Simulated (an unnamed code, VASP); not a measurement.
# Ru (0001): VASP beside the unnamed code, part 2 of 2

Wanted: the spread between two codes on one cell, functional and k mesh. The cell is taken from a series of runs on this material, whose earlier steps may have relaxed, scaled, displaced or heated it; both programs get it as it stands.

VASP 6.6.1 and the unnamed code.

So far: The structure; VASP: single point, LDA; the unnamed code: single point, LDA; Differences.

## (5) VASP: single point, PBEsol

Level of this step: PBEsol; plane waves and PAW (Ru_pv) (VASP).

With cell and atoms fixed, the geometry can't cause a difference; cores, projectors, grids and the points listed under the comparison can.

The input, INCAR:

```
SYSTEM = Ru
PREC = Accurate
ENCUT = 400
EDIFF = 1E-06
NELM = 120
ISMEAR = -1
SIGMA = 0.1
LREAL = .FALSE.
ALGO = Normal
GGA = PS
NBANDS = 60
LASPH = .TRUE.
LORBIT = 11
LWAVE = .FALSE.
LCHARG = .FALSE.
ISIF = 2
LDIPOL = .TRUE.
IDIPOL = 3
DIPOL = 0.5 0.5 0.5
LVHAR = .TRUE.
GGA_COMPAT = .FALSE.
NELMDL = -8
KPAR = 2
```

The input, POSCAR:

```
Ru
1.0
    2.7000000000      0.0000000000      0.0000000000
    1.3500000000      2.3382685902      0.0000000000
    0.0000000000      0.0000000000     30.8304000000
Ru
7
Direct
    0.0000000000      0.0000000000      0.2919196637
    0.6666666667      0.6666666667      0.3612797758
    0.0000000000      0.0000000000      0.4306398879
    0.6666666667      0.6666666667      0.5000000000
    0.0000000000      0.0000000000      0.5693601121
    0.6666666667      0.6666666667      0.6387202242
    0.0000000000      0.0000000000      0.7080803363
```

The input, KPOINTS:

```
Automatic mesh
0
Gamma
17 17 1
0 0 0
```

The projector-augmented-wave data sets are Ru_pv (PBE family, release 64).

Started as:

```bash
> mpirun -np 2 vasp_std
```

Numbers of over 12 decimals in the logs are rounded to 6 here.

Output:

```text
[banner, memory and clock lines left out]
running    2 mpi-ranks, on    1 nodes
[...]
[... a notice as in an earlier step ...]

 LDA part: xc-table for (Slater+PW92), standard interpolation
 POSCAR, INCAR and KPOINTS ok, starting setup
[...]
entering main loop
       N       E                     dE             d eps       ncg     rms          rms(c)
DAV:   1     0.954209315291E+03    0.95421E+03   -0.56064E+04  5016   0.134E+03
DAV:   2    -0.415309135824E+02   -0.99574E+03   -0.95900E+03  4364   0.448E+02
DAV:   3    -0.733236141423E+02   -0.31793E+02   -0.30483E+02  5032   0.771E+01
DAV:   4    -0.744405250638E+02   -0.11169E+01   -0.10946E+01  4960   0.112E+01
[...]
DAV:  30    -0.687909333163E+02   -0.34268E-05   -0.40608E-07  2132   0.381E-03    0.741E-04
DAV:  31    -0.687909369059E+02   -0.35895E-05   -0.21194E-07  2212   0.147E-03    0.139E-03
DAV:  32    -0.687909378304E+02   -0.92452E-06   -0.21641E-07  2200   0.171E-03
   1 F= -.68790938E+02 E0= -.68666889E+02  d E =-.248097E+00
```

Parts of OUTCAR (step 5):

```text
  Total       -6.6210052     -6.6210052     -6.7246252      0.0000000      0.0000000     -0.0000000
  in kB      -54.5000868    -54.5000868    -55.3530230      0.0000000      0.0000000     -0.0000000
  external PRESSURE =     -54.7843989 kB  Pullay stress =       0.0000000 kB

 POSITION                                       TOTAL-FORCE (eV/Angst)
 -----------------------------------------------------------------------------------
      0.00000      0.00000      9.00000         0.000000      0.000000      0.993967
      2.70000      1.55885     11.13840        -0.000000      0.000000     -0.677532
      0.00000      0.00000     13.27680         0.000000      0.000000     -0.193902
      2.70000      1.55885     15.41520         0.000000     -0.000000     -0.000000
      0.00000      0.00000     17.55360         0.000000      0.000000      0.193902
      2.70000      1.55885     19.69200        -0.000000     -0.000000      0.677532
      0.00000      0.00000     21.83040         0.000000     -0.000000     -0.993967
 -----------------------------------------------------------------------------------
    total drift:                               -0.000000     -0.000000     -0.000000

  FREE ENERGIE OF THE ION-ELECTRON SYSTEM (eV)
  ---------------------------------------------------
  free  energy   TOTEN  =       -68.7909378304 eV

  energy  without entropy=      -68.5428404166  energy(sigma->0) =      -68.66688912

[... 2 parts as in an earlier step ...]

[... 1 further part left out ...]
[key lines of the parts left out:]
E-fermi :   3.5870
```

## (6) the unnamed code: single point, PBEsol

The same cell, functional, mesh and smearing now go to the unnamed code, which takes its cutoff from its data sets.

The cell is taken from a series of runs on this material, whose earlier steps may have relaxed, scaled, displaced or heated it; both programs get it as it stands.

The input, input.yaml:

```yaml
crystal:
  lattice:
    - [2.7, 0.0, 0.0]
    - [1.35, 2.3382685902, 0.0]
    - [0.0, 0.0, 30.8304]
  atoms:
    - { symbol: Ru, position: [0.0, 0.0, 0.2919196637] }
    - { symbol: Ru, position: [0.6666666667, 0.6666666667, 0.3612797758] }
    - { symbol: Ru, position: [0.0, 0.0, 0.4306398879] }
    - { symbol: Ru, position: [0.6666666667, 0.6666666667, 0.5] }
    - { symbol: Ru, position: [0.0, 0.0, 0.5693601121] }
    - { symbol: Ru, position: [0.6666666667, 0.6666666667, 0.6387202242] }
    - { symbol: Ru, position: [0.0, 0.0, 0.7080803363] }
kpoints:
  mp_grid: { grid: [17, 17, 1] }
hamiltonian:
  xc: pbesol
scf:
  occupations: { method: fermi_dirac, width: 0.1 }
  convergence: { dr2_threshold: 1.0e-09 }
efield:
  axis: 3
  dipole_correction: true
  ramp_position: 0.97
  ramp_width: 0.06
output:
  write_potential: true
  write_density: true
  volumetric_format: npy
```

Started as:

```bash
> dft run input.yaml --threads 4 --pin off --max-ram 6144MiB --backend cpu --events-out ev --progress --plain --runs-dir out
```

Output:

```text
[...]
Crystal: 7 atoms, lattice volume = 194.642 Å³
Basis set: ecut = 420 eV, 3841 PW (Γ)
Bands: 68, of which v1, the nominal top of the filled ones, is band 56 counted from 1 (55 counted from 0)
Symmetry: 6 space group operations
k-points: 33 of 289 (time reversal used)
[...]
k-point 0: bands = [... 52 lower, 6.8847, 7.1060, 7.6620, 7.6620, 8.2069, 8.2069, 8.3299, 8.8452, ... 8 higher]
  k-point 1: bands = [... 52 lower, 6.9778, 7.1252, 7.5745, 7.6116, 8.0788, 8.1637, 8.1683, 8.8130, ... 8 higher]
  k-point 2: bands = [... 52 lower, 7.0393, 7.2407, 7.2462, 7.5579, 7.7312, 7.8819, 8.1006, 8.2637, ... 8 higher]
  k-point 32: bands = [... 52 lower, 7.6883, 8.2297, 9.0827, 9.4237, 9.4253, 9.7589, 9.8983, 9.9264, ... 8 higher]
[key lines of the parts left out:]
SCF converged after 11 iterations
Free energy (F): -40713.132398 eV
Fermi energy:    8.800278 eV
Dipole field:    D = -0.000000 V/Å  (p = -0.000000 e·Å, saw-weighted, corrected)
Work function:   Φ+ = 5.2002 eV   Φ− = 5.2002 eV
```

It took 37 s on 4 threads of Arm Neoverse N1, shared host.

## (7) Side by side

What differs besides the data sets and the points named for the pairs above, as far as they apply: the data sets hold 112 valence electrons in the unnamed code (on its default PAW (the set named soft_2) files) and 98 in VASP; the unnamed code makes its cores anew for this functional, VASP keeps those of its PBE data sets. Total energies have different zeros and are not compared.

Compared:

| quantity | unnamed code | VASP | difference |
| --- | --- | --- | --- |
| work function, lower of the two faces (eV) | 5.20 | 5.20 | 0.00 |
| work function, higher of the two faces (eV) | 5.20 | 5.20 | 0.00 |

Where the cell holds vacuum, a pressure given here is an average over it and none of the material.

## (8) VASP: single point, RPBE

With cell and atoms fixed, the geometry can't cause a difference; cores, projectors, grids and the points listed under the comparison can.

Edit INCAR of step 5 so:

```diff
@@ -9,3 +9,3 @@
 ALGO = Normal
-GGA = PS
+GGA = RP
 NBANDS = 60
```

POSCAR is that of step 5.

KPOINTS is that of step 5.

Started as:

```bash
> mpirun -np 2 vasp_std
```

Output:

```text
[... set-up lines as in an earlier step ...]
 entering main loop
       N       E                     dE             d eps       ncg     rms          rms(c)
DAV:   1     0.961553270839E+03    0.96155E+03   -0.56169E+04  5024   0.134E+03
DAV:   2    -0.298029981452E+02   -0.99136E+03   -0.95552E+03  4352   0.448E+02
DAV:   3    -0.613728828544E+02   -0.31570E+02   -0.30165E+02  5056   0.768E+01
DAV:   4    -0.625424520885E+02   -0.11696E+01   -0.11434E+01  4932   0.112E+01
[...]
DAV:  32    -0.582176138994E+02   -0.21124E-05   -0.71294E-08  2104   0.740E-04    0.464E-04
DAV:  33    -0.582176154408E+02   -0.15414E-05   -0.72291E-08  2156   0.581E-04    0.124E-04
DAV:  34    -0.582176159461E+02   -0.50535E-06   -0.28972E-08  2052   0.331E-04
   1 F= -.58217616E+02 E0= -.58092220E+02  d E =-.250792E+00
```

From OUTCAR (step 8):

```text
  Total        2.3405841      2.3405841      1.1723739      0.0000000     -0.0000000      0.0000000
  in kB       19.2662640     19.2662640      9.6502684      0.0000000     -0.0000000      0.0000000
  external PRESSURE =      16.0609321 kB  Pullay stress =       0.0000000 kB

 POSITION                                       TOTAL-FORCE (eV/Angst)
 -----------------------------------------------------------------------------------
      0.00000      0.00000      9.00000         0.000000     -0.000000      0.365481
      2.70000      1.55885     11.13840         0.000000      0.000000     -0.672523
      0.00000      0.00000     13.27680        -0.000000      0.000000     -0.190571
      2.70000      1.55885     15.41520        -0.000000     -0.000000      0.000000
      0.00000      0.00000     17.55360        -0.000000      0.000000      0.190571
      2.70000      1.55885     19.69200         0.000000     -0.000000      0.672523
      0.00000      0.00000     21.83040        -0.000000      0.000000     -0.365481
 -----------------------------------------------------------------------------------
    total drift:                               -0.000000     -0.000000     -0.000000

  FREE ENERGIE OF THE ION-ELECTRON SYSTEM (eV)
  ---------------------------------------------------
  free  energy   TOTEN  =       -58.2176159461 eV

  energy  without entropy=      -57.9668240895  energy(sigma->0) =      -58.09222002

[... 2 parts as in an earlier step ...]

[... 1 further part left out ...]
[key lines of the parts left out:]
E-fermi :   3.8499
```

## (9) the unnamed code: single point, RPBE

The same cell, functional, mesh and smearing now go to the unnamed code, which takes its cutoff from its data sets.

The cell is taken from a series of runs on this material, whose earlier steps may have relaxed, scaled, displaced or heated it; both programs get it as it stands.

Edit input.yaml of step 6 so:

```diff
@@ -16,3 +16,3 @@
 hamiltonian:
-  xc: pbesol
+  xc: rpbe
 scf:
```

Started as:

```bash
> dft run input.yaml --threads 4 --pin off --max-ram 6144MiB --backend cpu --events-out ev --progress --plain --runs-dir out
```

Output:

```text
[...]
Crystal: 7 atoms, lattice volume = 194.642 Å³
Basis set: ecut = 420 eV, 3841 PW (Γ)
Bands: 68, of which v1, the nominal top of the filled ones, is band 56 counted from 1 (55 counted from 0)
Symmetry: 6 space group operations
k-points: 33 of 289 (time reversal used)
[...]
k-point 0: bands = [... 52 lower, 7.1585, 7.4186, 7.9268, 7.9268, 8.4677, 8.4677, 8.6458, 9.0999, ... 8 higher]
  k-point 1: bands = [... 52 lower, 7.2510, 7.4269, 7.8411, 7.8772, 8.3804, 8.4267, 8.4296, 9.0680, ... 8 higher]
  k-point 2: bands = [... 52 lower, 7.3295, 7.5146, 7.5177, 7.8257, 8.0163, 8.1535, 8.3631, 8.5389, ... 8 higher]
  k-point 32: bands = [... 52 lower, 7.9586, 8.4918, 9.3384, 9.6844, 9.6863, 10.0131, 10.1477, 10.1773, ... 8 higher]
[key lines of the parts left out:]
SCF converged after 10 iterations
Free energy (F): -41199.975783 eV
Fermi energy:    9.066500 eV
Dipole field:    D = -0.000001 V/Å  (p = -0.000001 e·Å, saw-weighted, corrected)
Work function:   Φ+ = 4.8957 eV   Φ− = 4.8956 eV
```

It took 36 s on 4 threads of Arm Neoverse N1, shared host.

## (10) Differences

What differs besides the data sets and the points named for the pairs above, as far as they apply: the data sets hold 112 valence electrons in the unnamed code (on its default PAW (the set named soft_2) files) and 98 in VASP. Total energies have different zeros and are not compared.

Compared:

```csv
quantity,unnamed code,VASP,difference
"work function, lower of the two faces (eV)",4.90,4.89,0.00
"work function, higher of the two faces (eV)",4.90,4.89,0.00
```

Where the cell holds vacuum, a pressure given here is an average over it and none of the material.

## (11) Outcome

* difference in work function, higher of the two faces (single point, LDA): 0.0062 eV
* difference in work function, lower of the two faces (single point, PBEsol): 0.0012 eV
* difference in work function, higher of the two faces (single point, RPBE): 0.0026 eV

What this shows: The difference in work function, higher of the two faces is 0.0062 eV (single point, LDA). The data sets hold unlike numbers of valence electrons (112 in the unnamed code and 98 in VASP), so part of the differences may come from the potentials. VASP runs on this material, other cells and data sets included, that failed, at least at their first try: single point, r2SCAN (not converged). 2 further pairs of this series are not shown here. How closely two codes agree says nothing of how well the functional describes the real material.

[Lines on the potential files, build, host, timing and source positions are cut from VASP's logs without a mark.]

[Logs are printed without paths, hosts, clocks, repeated set-up lines and the standing remarks that a program may print on its own settings, such as how far it seeks lower states.]

[Hosts, paths, dates, database ids (printed as entryN), source tags and the programs' standing remarks are cut or masked in the printed files.]

[VASP runs that did not converge can be left out without a line of their own.]
